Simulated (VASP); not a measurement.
# CuI: what each functional gives for the gap, part 3 of 3

Aim: the gap of CuI on one structure at many levels of theory. The starting structure is a measured crystal structure from the Crystallography Open Database. Cell and atoms stay as given. Meshes and data sets differ where the inputs say so.

VASP 6.6.1.

Results so far: LDA 1.031 eV; PBE 1.178 eV; r2SCAN 1.653 eV; TB-mBJ 2.227 eV; LDA + spin-orbit coupling 0.858 eV; r2SCAN + spin-orbit coupling 1.504 eV; TB-mBJ + spin-orbit coupling 2.122 eV.

The database entry behind the starting cell differs from later determinations by our own check (about 0.4 % short), so it need not match the best structure at ambient conditions.

## Step 9: Bands with HSE06

Level of this step: HSE06; plane waves and PAW (I, Cu) (VASP).

HSE06 mixes in a quarter of exact exchange at short range, at far higher cost; in semiconductors this cures much of the gap error, while metals seldom gain. This run uses a 4×4×4 mesh. Its starting orbitals come from a semilocal run on the same mesh, not shown.

Input file INCAR:

```
SYSTEM = CuI
PREC = Accurate
ENCUT = 350
EDIFF = 1E-06
NELM = 100
ISMEAR = 0
SIGMA = 0.03
LREAL = .FALSE.
ALGO = Normal
LHFCALC = .TRUE.
AEXX = 0.25
GGA = PE
HFSCREEN = 0.2
LASPH = .TRUE.
NBANDS = 15
PRECFOCK = Fast
LORBIT = 11
LWAVE = .FALSE.
LCHARG = .FALSE.
KPAR = 4
```

Input file POSCAR:

```
CuI
1.0
    0.0000000000      3.0160000000      3.0160000000
    3.0160000000      0.0000000000      3.0160000000
    3.0160000000      3.0160000000      0.0000000000
I Cu
1 1
Direct
    0.0000000000      0.0000000000      0.0000000000
    0.7500000000      0.7500000000      0.7500000000
```

Input file KPOINTS:

```
Automatic mesh
0
Gamma
4 4 4
0 0 0
```

Input file KPOINTS_OPT:

```
Line mode
10
Line-mode
Reciprocal
  0.00000000   0.00000000   0.00000000 GAMMA
  0.50000000   0.00000000   0.50000000 X

  0.50000000   0.00000000   0.50000000 X
  0.50000000   0.25000000   0.75000000 W

  0.50000000   0.25000000   0.75000000 W
  0.37500000   0.37500000   0.75000000 K

  0.37500000   0.37500000   0.75000000 K
  0.00000000   0.00000000   0.00000000 GAMMA

  0.00000000   0.00000000   0.00000000 GAMMA
  0.50000000   0.50000000   0.50000000 L

  0.50000000   0.50000000   0.50000000 L
  0.62500000   0.25000000   0.62500000 U

  0.62500000   0.25000000   0.62500000 U
  0.50000000   0.25000000   0.75000000 W

  0.50000000   0.25000000   0.75000000 W
  0.50000000   0.50000000   0.50000000 L

  0.50000000   0.50000000   0.50000000 L
  0.37500000   0.37500000   0.75000000 K

  0.62500000   0.25000000   0.62500000 U
  0.50000000   0.00000000   0.50000000 X
```

The projector-augmented-wave data sets are I and Cu (PBE family, release 64).

Command:

```console
> mpirun -np 4 vasp_std
```

Numbers of over 12 decimals in the logs are rounded to 6 here.

Output:

```text
[banner, memory and clock lines left out]
running    4 mpi-ranks, on    1 nodes
[...]
LDA part: xc-table for (Slater+PW92), standard interpolation
 found WAVECAR, reading the header
 POSCAR, INCAR and KPOINTS ok, starting setup
[...]
reading WAVECAR
 the WAVECAR file was read successfully
 initial charge from wavefunction
 entering main loop
       N       E                     dE             d eps       ncg     rms          rms(c)
DAV:   1    -0.655552763359E+01   -0.65555E+01   -0.13422E+00   318   0.406E+01    0.343E+00
DAV:   2    -0.642671991273E+01    0.12881E+00   -0.93435E-01   303   0.363E+01    0.315E+00
DAV:   3    -0.644292976020E+01   -0.16210E-01   -0.47433E-02   374   0.252E+00    0.216E+00
DAV:   4    -0.644113028738E+01    0.17995E-02   -0.10323E-02   311   0.376E+00    0.133E+00
DAV:   5    -0.644111121864E+01    0.19069E-04   -0.23927E-03   381   0.969E-01    0.924E-01
DAV:   6    -0.644108437042E+01    0.26848E-04   -0.14487E-04   370   0.286E-01    0.549E-01
[...]
DAV:   8    -0.644106814919E+01    0.15604E-05   -0.58081E-06   275   0.168E-02    0.178E-01
DAV:   9    -0.644106889627E+01   -0.74708E-06   -0.23178E-06   296   0.242E-02
   1 F= -.64410689E+01 E0= -.64410689E+01  d E =-.595867E-23
 Start KPOINTS_OPT (optional k-point list driver)
k-point batch [1-8\100]
       N       E                     dE             ncg
DAV:   1     0.937249202583E+03   -0.90677E+03      240
DAV:   2     0.316795150225E+02   -0.90557E+03      247
DAV:   3    -0.334992039282E+02   -0.65179E+02      324
DAV:   4    -0.355059607651E+02   -0.20068E+01      325
DAV:   5    -0.355721536272E+02   -0.66193E-01      355
DAV:   6    -0.355751809584E+02   -0.30273E-02      364
DAV:   7    -0.355752172466E+02   -0.36288E-04      340
DAV:   8    -0.355752175423E+02   -0.29567E-06      260
[...]
k-point batch [97-100\100]
       N       E                     dE             ncg
DAV:   1     0.246536334324E+04   -0.15439E+04      120
DAV:   2     0.206987237309E+04   -0.39549E+03      134
DAV:   3     0.204960284612E+04   -0.20270E+02      148
DAV:   4     0.204904166810E+04   -0.56118E+00      185
DAV:   5     0.204902756801E+04   -0.14100E-01      192
DAV:   6     0.204902740578E+04   -0.16223E-03      192
DAV:   7     0.204902740374E+04   -0.20460E-05      176
DAV:   8     0.204902740370E+04   -0.38223E-07      144
```

Run time: 3.5 min. Hardware: 4 MPI ranks of Intel Xeon 6975P-C (Granite Rapids), shared host; peak memory 0.99 GiB; 12 min of CPU time.

From OUTCAR (step 9):

```text
 POSITION                                       TOTAL-FORCE (eV/Angst)
 -----------------------------------------------------------------------------------
      0.00000      0.00000      0.00000         0.000000     -0.000000     -0.000000
      4.52400      4.52400      4.52400        -0.000000      0.000000      0.000000
 -----------------------------------------------------------------------------------
    total drift:                               -0.000285     -0.000116     -0.000139

  FREE ENERGIE OF THE ION-ELECTRON SYSTEM (eV)
  ---------------------------------------------------
  free  energy   TOTEN  =        -6.4410688963 eV

  energy  without entropy=       -6.4410688963  energy(sigma->0) =       -6.44106890

[... 1 part as in an earlier step ...]

[... 2 further parts left out ...]
[key lines of the parts left out:]
E-fermi :   3.8496
```

HSE06 gives a direct gap of 2.637 eV. The least gap is +1.606 eV from that of LDA, on another mesh, which alone can move a gap by some hundredths of an eV.

## Step 10: Bands with PBE0

PBE0 keeps a quarter of exact exchange at all ranges; it tends to overshoot small gaps. This run uses a 4×4×4 mesh. It starts from the orbitals of an earlier run, not shown.

INCAR: that of step 9 with these lines changed.

```diff
@@ -12,3 +12,2 @@
 GGA = PE
-HFSCREEN = 0.2
 LASPH = .TRUE.
@@ -16,2 +15,3 @@
 PRECFOCK = Fast
+HFRCUT = -1
 LORBIT = 11
```

POSCAR is that of step 9.

KPOINTS is that of step 9.

KPOINTS_OPT is that of step 9.

Command:

```console
> mpirun -np 4 vasp_std
```

Output:

```text
[banner, memory and clock lines left out]
running    4 mpi-ranks, on    1 nodes
[...]
LDA part: xc-table for (Slater+PW92), standard interpolation
 found WAVECAR, reading the header
 POSCAR, INCAR and KPOINTS ok, starting setup
[...]
HFRCUT set to (new)   9.429134
 reading WAVECAR
 the WAVECAR file was read successfully
 initial charge from wavefunction
 entering main loop
       N       E                     dE             d eps       ncg     rms          rms(c)
DAV:   1    -0.704998661605E+01   -0.70500E+01   -0.12324E+00   318   0.399E+01    0.331E+00
DAV:   2    -0.694363745587E+01    0.10635E+00   -0.79105E-01   310   0.332E+01    0.321E+00
DAV:   3    -0.696384607165E+01   -0.20209E-01   -0.54731E-02   304   0.198E+00    0.226E+00
DAV:   4    -0.696068615289E+01    0.31599E-02   -0.12782E-02   296   0.449E+00    0.138E+00
DAV:   5    -0.696095410698E+01   -0.26795E-03   -0.20977E-03   306   0.433E-01    0.921E-01
DAV:   6    -0.696087495247E+01    0.79155E-04   -0.44308E-04   341   0.677E-01    0.573E-01
[...]
DAV:   8    -0.696086507212E+01    0.19464E-05   -0.10315E-05   341   0.796E-02    0.190E-01
DAV:   9    -0.696086574735E+01   -0.67522E-06   -0.28020E-06   275   0.320E-02
   1 F= -.69608657E+01 E0= -.69608657E+01  d E =-.255147E-13
 Start KPOINTS_OPT (optional k-point list driver)
k-point batch [1-8\100]
       N       E                     dE             ncg
DAV:   1     0.917317913375E+03   -0.92670E+03      240
DAV:   2    -0.230468512924E+02   -0.94036E+03      247
DAV:   3    -0.900195484543E+02   -0.66973E+02      324
DAV:   4    -0.920242318818E+02   -0.20047E+01      340
DAV:   5    -0.920835261871E+02   -0.59294E-01      355
DAV:   6    -0.920861361862E+02   -0.26100E-02      371
DAV:   7    -0.920861669249E+02   -0.30739E-04      325
DAV:   8    -0.920861671834E+02   -0.25851E-06      260
[...]
k-point batch [97-100\100]
       N       E                     dE             ncg
DAV:   1     0.245157982031E+04   -0.15577E+04      120
DAV:   2     0.204136894669E+04   -0.41021E+03      134
DAV:   3     0.202067299893E+04   -0.20696E+02      148
DAV:   4     0.202011630678E+04   -0.55669E+00      177
DAV:   5     0.202009690613E+04   -0.19401E-01      200
DAV:   6     0.202009668682E+04   -0.21931E-03      184
DAV:   7     0.202009668414E+04   -0.26738E-05      192
DAV:   8     0.202009668410E+04   -0.43547E-07      144
```

Elapsed: 3.7 min, on 4 MPI ranks; peak memory 0.64 GiB.

From OUTCAR (step 10):

```text
 POSITION                                       TOTAL-FORCE (eV/Angst)
 -----------------------------------------------------------------------------------
      0.00000      0.00000      0.00000        -0.000000     -0.000000     -0.000000
      4.52400      4.52400      4.52400         0.000000      0.000000      0.000000
 -----------------------------------------------------------------------------------
    total drift:                               -0.000326     -0.000151     -0.000150

  FREE ENERGIE OF THE ION-ELECTRON SYSTEM (eV)
  ---------------------------------------------------
  free  energy   TOTEN  =        -6.9608657473 eV

  energy  without entropy=       -6.9608657473  energy(sigma->0) =       -6.96086575

[... 2 parts as in an earlier step ...]

[... 1 further part left out ...]
[key lines of the parts left out:]
E-fermi :   3.4330
```

PBE0 gives a direct gap of 3.315 eV. The least gap is +2.284 eV from that of LDA, on another mesh, which alone can move a gap by some hundredths of an eV.

## Step 11: The runs compared

| level | gap (eV) | least direct gap (eV) | mesh | core minutes |
| --- | --- | --- | --- | --- |
| LDA | 1.031 | 1.031 | 6×6×6 | 0.667 |
| PBE | 1.178 | 1.179 | 6×6×6 | 0.653 |
| r2SCAN | 1.653 | 1.653 | 6×6×6 | 2.27 |
| TB-mBJ | 2.227 | 2.227 | 6×6×6 | 2.0 |
| LDA + spin-orbit coupling | 0.858 | 0.858 | 6×6×6 | 2.53 |
| r2SCAN + spin-orbit coupling | 1.504 | 1.504 | 6×6×6 | 11.9 |
| TB-mBJ + spin-orbit coupling | 2.122 | 2.122 | 6×6×6 | 8.27 |
| HSE06 | 2.637 | 2.638 | 4×4×4 | 13.9 |
| PBE0 | 3.315 | 3.316 | 4×4×4 | 14.9 |

Core minutes are wall time times ranks of the run shown, on a shared host.

## Step 12: Results

| Item | Value |
| --- | --- |
| gap, LDA | 1.031 eV |
| gap, PBE | 1.178 eV |
| gap, r2SCAN | 1.653 eV |
| gap, TB-mBJ | 2.227 eV |
| gap, LDA + spin-orbit coupling | 0.858 eV |
| gap, r2SCAN + spin-orbit coupling | 1.504 eV |
| gap, TB-mBJ + spin-orbit coupling | 2.122 eV |
| gap, HSE06 | 2.637 eV |
| gap, PBE0 | 3.315 eV |

**Reading.** Without spin-orbit coupling the gap of CuI runs from 1.031 eV (LDA) to 3.315 eV (PBE0). HSE06 gives +1.46 eV from PBE, on another mesh, which alone can move a gap by some hundredths of an eV. TB-mBJ lies -0.41 eV from HSE06, on another mesh, which alone can move a gap by some hundredths of an eV. Spin-orbit coupling changes the LDA gap by -0.173 eV. Spin-orbit coupling changes the r2SCAN gap by -0.149 eV. Spin-orbit coupling changes the TB-mBJ gap by -0.105 eV. These are gaps between Kohn-Sham or generalised Kohn-Sham levels of a static lattice, without excitons or temperature. Further runs on this material are not shown.

## A fault in the set-up: too few frequencies

This part doesn't show the input or log of the run discussed here.

One setting of the run of G0W0 on LDA for CuI with 256 bands and a gap of 2.176 eV needs a second look, although the log doesn't warn of it: the frequency grid. With NOMEGA = 40 and the range left to VASP, the grid reaches 178 eV, and near 10 eV its points lie 0.62 eV apart. Unless CSHIFT is set, fewer frequencies also mean a wider broadening of the response, and a wide broadening shifts the quasiparticle levels.

The rerun takes more frequencies, sets the end of the grid's dense part (OMEGAMAX), and fixes CSHIFT so that grid and broadening can be tested one at a time. After a fresh ground state and empty bands, the GW step runs with these changes:

```diff
-NOMEGA = 40
+NOMEGA = 384
+MAXMEM = 1400
+OMEGAMAX = 30
+CSHIFT = 0.2
```

MAXMEM only caps each rank's memory. Started by `mpirun -np 8 vasp_std`, it gives these band edges in OUTCAR:

```text
 k-point   1 :       0.0000    0.0000    0.0000
  band No.  KS-energies  QP-energies   sigma(KS)   V_xc(KS)     V^pw_x(r,r')   Z            occupation Imag(sigma)
    ...
      9       3.8649       3.3040     -17.8092     -17.0035     -22.6527       0.6962       2.0000       0.0305
     10       4.8622       5.4144      -9.1051      -9.8306      -5.0009       0.7611       0.0000      -0.0723
```

One finer run alone wouldn't show convergence, so it is part of a series:

| run | NOMEGA | OMEGAMAX (eV) | CSHIFT (eV) | spacing near 10 eV (eV) | gap (eV) | wall time |
| --- | --- | --- | --- | --- | --- | --- |
| first run | 40 | default | default | 0.62 | 2.176 | 2.2 min |
| the same again | 40 | default | default | 0.62 | 2.176 | 73 s |
| test | 192 | 30 | 0.4 | 0.29 | 2.165 | 89 s |
| test | 192 | 30 | 0.2 | 0.29 | 2.104 | 82 s |
| rerun | 384 | 30 | 0.2 | 0.15 | 2.110 | 1.8 min |
| test | 384 | 30 | 0.1 | 0.15 | 2.088 | 2.1 min |

Doubling the grid from 192 to 384 points moves the gap by 6 meV. Halving the broadening from 0.4 to 0.2 eV moves it by 61 meV, and halving it again by 22 meV. The rerun is thus converged in the frequency integration to about 0.06 eV. The first run was on 4 MPI ranks of Intel Xeon 6975P-C (Granite Rapids), shared host. The new runs used another build of VASP 6.6.1, on 8 MPI ranks of AMD EPYC (Zen 3) in a virtual machine, shared host.

The quasiparticle gap on this mesh is 2.11 eV, not 2.18 eV: the first grid put it 0.07 eV (3 %) too high. Anything else that rests on VASP's first quasiparticle levels still carries the first grid's error. The reruns keep the bands, response cutoff and k mesh of the first, so they say nothing about convergence in those.

[Lines on the potential files, build, host, timing and source positions are cut from VASP's logs without a mark.]

[Logs are printed without paths, hosts, clocks, repeated set-up lines and the standing remarks that a program may print on its own settings, such as how far it seeks lower states.]

[Hosts, paths, dates, database ids (printed as entryN), source tags and the programs' standing remarks are cut or masked in the printed files.]
